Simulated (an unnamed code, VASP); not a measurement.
# MoS2 in two plane-wave programs, part 2 of 2

Aim: how closely do two programs agree when they are given the same cell, functional and k mesh? The cell is taken from a series of runs on this material, whose earlier steps may have relaxed, scaled, displaced or heated it; both programs get it as it stands.

VASP 6.6.1 and the unnamed code.

So far: Starting point; VASP: zone-centre phonons, PBEsol.

### 3. The unnamed code: zone-centre phonons, PBEsol

Level of this step: the unnamed code beside VASP: Kohn-Sham DFT, plane waves, PBEsol (unnamed code).

The unnamed code runs on its PAW soft_1 files.

The same cell, functional, mesh and smearing now go to the unnamed code, which takes its cutoff from its data sets.

Contents of input.yaml:

```yaml
crystal:
  lattice:
    - [3.1127453568, 0.0, 0.0]
    - [-1.5563726784, 2.6957165545, 0.0]
    - [0.0, 0.0, 29.504]
  atoms:
    - { symbol: Mo, position: [0.0, 0.0, 0.3389370933] }
    - { symbol: S, position: [0.3333333333, 0.6666666667, 0.3933579843] }
    - { symbol: S, position: [0.6666666667, 0.3333333333, 0.2845162023] }
  periodic: [true, true, false]
kpoints:
  mp_grid: { grid: [18, 18, 1] }
hamiltonian:
  xc: pbesol
  pseudopotentials: { kind: paw, paw: { folder: soft_1 }, xc_functional: pbe }
scf:
  occupations: { method: methfessel_paxton, width: 0.2 }
output:
  eigenvalues: true
phonons:
  method: dfpt
```

On the command line:

```sh
dft run input.yaml --threads 4 --pin off --max-ram 16384MiB --backend cpu --events-out ev --progress --plain --runs-dir out
```

Numbers of over 12 decimals in the logs are rounded to 6 here.

The log of the run:

```text
Warning: crystal.symmetry: narrowed to the stabiliser of the run's FFT grids — unitary ops 12 → 6. A phonons.method: dfpt run fills in the rows of the dynamical matrix that it does not solve by its symmetry operations, which is exact only for operations that map its FFT grids onto themselves: filled in by any other, the frequencies could depend on the order in which like atoms are typed, or, by more than the grids' own error, on where the crystal sits among the grids' points. Excluded: 6 operations. The run can therefore solve more perturbations, solve them on more k-points, or both, and cost more. [rest of the remark cut]
Engine: dft, aarch64-unknown-linux-gnu
Pseudopotentials: kind: paw
Pseudopotential: Mo, paw, valence charge 14, recommended cutoff 420 eV (normal), soft_1/Mo.paw
Pseudopotential: S, paw, valence charge 6, recommended cutoff 420 eV (normal), soft_1/S.paw
Functional definition: PBEsol
  exchange = pbesol_x
  correlation = pbesol_c
Crystal: 3 atoms, lattice volume = 247.570 Å³
Basis set: ecut = 420 eV, 4803 PW (Γ), exchange–correlation on 48×48×400 points (8 copies of the dense FFT grid, shifted against one another)
Bands: 17, of which v1, the nominal top of the filled ones, is band 13 counted from 1 (12 counted from 0)
Symmetry: 12 space group operations
k-points: 91 of 324 (irreducible under 2 space group operations, time reversal used)
Non-local potential: Mo, projectors of the file, l = 0: 3, l = 1: 2, l = 2: 2, l = 3: 1
Non-local potential: S, projectors of the file, l = 0: 2, l = 1: 2, l = 2: 1
PAW form: soft (Blöchl's): semilocal exchange-correlation on the pseudo side does not see the compensation charge
PAW frozen core: Mo, regenerated for the run's functional, and the local potential with it (the file was generated under x = pbe(κ = 0.804, μ = 0.219515), c = pbe(β = 0.066725))
PAW frozen core: S, regenerated for the run's functional, and the local potential with it (the file was generated under x = pbe(κ = 0.804, μ = 0.219515), c = pbe(β = 0.066725))
PAW one-centre angular grid: Mo, 590 points (default); XC on 64 Gauss nodes
PAW one-centre angular grid: S, 110 points (default); XC on 64 Gauss nodes
Initial density: superposition of atomic densities (neutral atoms: chi_scale 0, normalization atom)
Initial wavefunctions: pseudopotential atomic-orbital guess
Functional: x = pbesol(κ = 0.804, μ = 0.123457), c = pbesol(β = 0.046)
SCF iter   1: F=—  HF=-6670.801751 eV  |F-HF|=—  |Δ(HF+E_count)|=         —  Δρ=4.09e-2  dr2=6.62e0  ethr=3.10e-3  ⟨swp⟩=16.1  Hψ=16917  notcnv=0
preconditioner: auto → LDOS  [insulator: Δε(μ)=0.133 eV  Ē_g=8.832 eV  σ=0.200 eV  W_gap=0.51  n_scr=16 (ndim 8)  ℏωp=10.0 eV  f_vac=0.753  D(μ)=1.27/eV (n_scr^D=8)  ε∞_Penn≈2.3  β→1.0]
SCF iter   2: F=—  HF=-6669.838990 eV  |F-HF|=—  |Δ(HF+E_count)|=   9.63e-1  S|Δr|=    0.00e0  Δρ=2.74e-2  dr2=2.27e0  ethr=3.10e-3  ⟨swp⟩=4.7  Hψ=5673  notcnv=0
SCF iter   3: F=—  HF=-6669.341606 eV  |F-HF|=—  |Δ(HF+E_count)|=   4.97e-1  S|Δr|=    0.00e0  Δρ=5.33e-3  dr2=1.12e-1  ethr=3.10e-3  ⟨swp⟩=3.2  Hψ=4372  notcnv=0
SCF iter   4: F=—  HF=-6669.322728 eV  |F-HF|=—  |Δ(HF+E_count)|=   1.89e-2  S|Δr|=    0.00e0  Δρ=6.58e-4  dr2=2.02e-3  ethr=4.30e-4  ⟨swp⟩=3.4  Hψ=3849  notcnv=0
SCF iter   5: F=—  HF=-6669.322704 eV  |F-HF|=—  |Δ(HF+E_count)|=   2.44e-5  S|Δr|=    0.00e0  Δρ=2.24e-4  dr2=8.80e-5  ethr=7.79e-6  ⟨swp⟩=3.5  Hψ=3646  notcnv=0
SCF iter   6: F=—  HF=-6669.322736 eV  |F-HF|=—  |Δ(HF+E_count)|=   3.21e-5  S|Δr|=    0.00e0  Δρ=6.56e-5  dr2=6.82e-6  ethr=3.39e-7  ⟨swp⟩=4.1  Hψ=4016  notcnv=0
SCF iter   7: F=—  HF=-6669.322745 eV  |F-HF|=—  |Δ(HF+E_count)|=   9.48e-6  S|Δr|=    0.00e0  Δρ=1.14e-5  dr2=1.60e-7  ethr=2.62e-8  ⟨swp⟩=3.6  Hψ=3494  notcnv=0
SCF iter   8: F=—  HF=-6669.322617 eV  |F-HF|=—  |Δ(HF+E_count)|=   1.29e-4  S|Δr|=    0.00e0  Δρ=1.50e-6  dr2=3.36e-9  ethr=6.15e-10  ⟨swp⟩=3.4  Hψ=3647  notcnv=0
SCF iter   9: F=—  HF=-6669.322617 eV  |F-HF|=—  |Δ(HF+E_count)|=   1.00e-8  S|Δr|=    0.00e0  Δρ=3.97e-7  dr2=3.05e-10  ethr=1.29e-11  ⟨swp⟩=4.0  Hψ=4120  notcnv=0
SCF iter  10: F=—  HF=-6669.322617 eV  |F-HF|=—  |Δ(HF+E_count)|=   3.07e-9  S|Δr|=    0.00e0  Δρ=7.89e-8  dr2=2.23e-11  ethr=1.17e-12  ⟨swp⟩=2.8  Hψ=2856  notcnv=0
SCF iter  11: F=-6669.322617 eV  HF=-6669.322617 eV  |F-HF|=1.00e-11  |Δ(HF+E_count)|=   1.20e-9  S|Δr|=    0.00e0  Δρ=1.24e-8  dr2=2.12e-13  ethr=1.00e-12  ⟨swp⟩=15.3  Hψ=14056  notcnv=0
SCF 1 converged in 11 iterations: F = -6669.322617 eV  dr2 = 2.12e-13
  greatest PAW one-centre occupation: 0.999 electrons in one spin orbital (limit 2), on the Mo atom at site 0 (counted from 0), in its partial waves of l = 0
DFPT response loops at Γ: preconditioner auto → none (partly filled bands, converged f_vac=0.759); β = 0.50; Broyden in place of MSR1
SCF converged after 11 iterations
Stability not checked: this state was not tested for a lower state beside it, because cold or Methfessel-Paxton smearing, or corrected tetrahedra, fill the levels in a way that the test cannot read (fill_not_monotonic; see scf.lower_state_search)
Free energy (F): -6669.322617 eV
Harris-Foulkes:  -6669.322617 eV  (|F-HF|=1.00e-11)
Internal energy: -6669.324386 eV  (E = F + TS)
E sigma→0 (E₀):  -6669.323059 eV
Entropy (-TS):   0.001769 eV (0.590 meV/atom)
Fermi energy:    -5.080398 eV
--- Per-component energies (eV) ---
  E_band       = -577.261583
  E_kinetic    = 634.210184
  E_local      = -44924.791002  (includes V_loc(G=0)·N_el)
  E_nonlocal   = 219.394440
  E_hartree    = 22029.206050
  E_xc         = -351.387825
  E_vxc        = -384.577165  (∫ρ·V_xc dr)
  E_paw        = -4338.679568  (= ΣΔE_a)
  E_vpaw       = -179.910207  (= ΣTr[D̂ρ^β])
  E_aug_tail   = 0.000042  (compensation charges beyond the density's cutoff)
  E_ewald      = 20062.390095
  E_core_change = 0.333199  (= ΣΔE_core)
  E_smearing   = 0.001769  (= −TS)
  E_closure    = 0.000000  (closes the sum)
  Σ components = -6669.322617   (vs F -6669.322617, Δ=0.00e0)
--- Band table (eV; the first three rows and the last of 91) ---
  k-point 0: bands = [... 9 lower, -8.2918, -6.3280, -5.9775, -5.9775, -5.0777, -5.0777, -1.7856, -1.7856]
  k-point 1: bands = [... 9 lower, -8.0356, -6.4138, -6.1843, -6.1731, -5.0125, -4.8957, -1.9778, -1.8162]
  k-point 2: bands = [... 9 lower, -7.7662, -6.9915, -6.5170, -6.2739, -4.9107, -4.5916, -2.3811, -1.8785]
  k-point 90: bands = [... 9 lower, -9.3466, -9.1564, -8.2304, -5.3331, -4.8686, -3.2176, -2.8651, -0.9390]
--- Phonons (Γ-DFPT): 6 representative perturbations + reference, on 91 of 324 k-points (Σ response iterations 33) ---
  ASR residual: 1.247e-5 → 0.000e0 eV/Å²; symmetrization residual: 1.978e-5 eV/Å²
  The last average, over the group as it would stand without the narrowing to the FFT grids, took up to 2.226e-6 eV/Å² of the zone centre's force constants
  ASR residual per site (eV/Å²): 1.25e-5 9.44e-6 6.32e-6
  Γ frequencies (cm⁻¹): 0.00 0.00 0.00 240.20 240.20 265.57 265.57 364.11 401.99
  non-analytic LO–TO correction: not included (Born effective charges unavailable; polar crystals: no LO–TO splitting at Γ)
```

Run time: 98 s. Hardware: 4 threads of Arm Neoverse V1, shared host; peak memory 1.5 GiB.

### 4. Differences

Known differences besides the potentials themselves: the unnamed code cuts the interaction across the vacuum, VASP repeats the sheet with a dipole correction (LDIPOL); the cutoff is 420 eV in the unnamed code and 500 eV in VASP; the unnamed code makes its cores anew for this functional, VASP keeps those of its PBE data sets. Total energies have different zeros and are not compared.

Compared:

```tsv
quantity	unnamed code	VASP	difference
frequency 1 of the sorted lists (cm⁻¹)	0.0	-250.1	+250.1
```

That frequency is where the two lists differ most. Here are all the zone-centre modes by rising frequency (cm⁻¹; imaginary ones negative). Three are rigid translations and should lie at zero:

```tsv
program	modes
unnamed code	0.0, 0.0, 0.0, 240.2, 240.2, 265.6, 265.6, 364.1, 402.0
VASP	-250.1, -0.3, -0.3, 240.3, 240.3, 265.1, 265.1, 364.0, 443.4
```

Not compared: the zone-centre modes one by one (VASP has an acoustic mode far from zero). Where the cell holds vacuum, a pressure given here is an average over it and none of the material.

### 5. What came out

* difference in frequency 1 of the sorted lists (zone-centre phonons, PBEsol): 250 cm⁻¹

The difference in frequency 1 of the sorted lists is 250 cm⁻¹ (zone-centre phonons, PBEsol). What causes the difference of the zone-centre phonons, PBEsol pair stays open here. How closely two codes agree says nothing of how well the functional describes the real material.

### Rerun: the dipole correction in a response run

The run discussed here is from an earlier part, so its input isn't shown above.

The input of VASP's phonon run of MoS2 at PBEsol combines linear response (IBRION = 8) with the dipole correction (LDIPOL). VASP doesn't warn of that, but in this version the combination can spoil the modes that move atoms along the normal. The modes show it: a free slab can be moved in any direction at no cost, so three of them must be zero, yet only two lie within 10 cm⁻¹ of zero.

The rerun leaves the dipole correction out. Changes to INCAR:

```diff
-LDIPOL = .TRUE.
-IDIPOL = 3
-DIPOL = 0.5 0.5 0.339
-LVHAR = .TRUE.
-KPAR = 2
+KPAR = 4
```

KPAR shares the k points among the ranks. The runs of the test:

| run | LDIPOL |
| --- | --- |
| first run | on |
| rerun | off |
| finite displacements | on |

The modes in cm⁻¹, with imaginary ones negative and each column sorted, so that a row need not be the same vibration throughout:

| no. | first run | rerun | finite displacements | unnamed code, unchanged |
| --- | --- | --- | --- | --- |
| 1 | -250.1 | -0.4 | -0.4 | 0.0 |
| 2 | -0.3 | -0.3 | -0.4 | 0.0 |
| 3 | -0.3 | -0.3 | -0.2 | 0.0 |
| 4 | 240.3 | 240.3 | 240.2 | 240.2 |
| 5 | 240.3 | 240.3 | 240.2 | 240.2 |
| 6 | 265.1 | 265.1 | 265.1 | 265.6 |
| 7 | 265.1 | 265.1 | 265.1 | 265.6 |
| 8 | 364.0 | 363.6 | 363.6 | 364.1 |
| 9 | 443.4 | 402.0 | 402.0 | 402.0 |

Finite displacements (IBRION = 6) are an independent check, and do work with the dipole correction. Row by row, the rerun and that check differ by at most 0.2 cm⁻¹. The first run was on 2 MPI ranks of AMD EPYC 9B14 (Zen 4), shared host. The new runs used another build of VASP 6.6.1, on 4 MPI ranks of AMD EPYC (Zen 3) in a virtual machine, shared host.

Row by row, the first run and the rerun differ most at no. 1 (-250.1 against -0.4 cm⁻¹) and no. 9 (443.4 against 402.0 cm⁻¹). Row by row, the rerun and the unnamed code differ by at most 0.6 cm⁻¹. These values supersede the first ones. Other numbers and conclusions above still rest on the first settings, and may be off too.

[Lines on the potential files, build, host, timing and source positions are cut from VASP's logs without a mark.]

[Logs are printed without paths, hosts, clocks, repeated set-up lines and the standing remarks that a program may print on its own settings, such as how far it seeks lower states.]

[Hosts, paths, dates, database ids (printed as entryN), source tags and the programs' standing remarks are cut or masked in the printed files.]

[VASP runs that did not converge can be left out without a line of their own.]
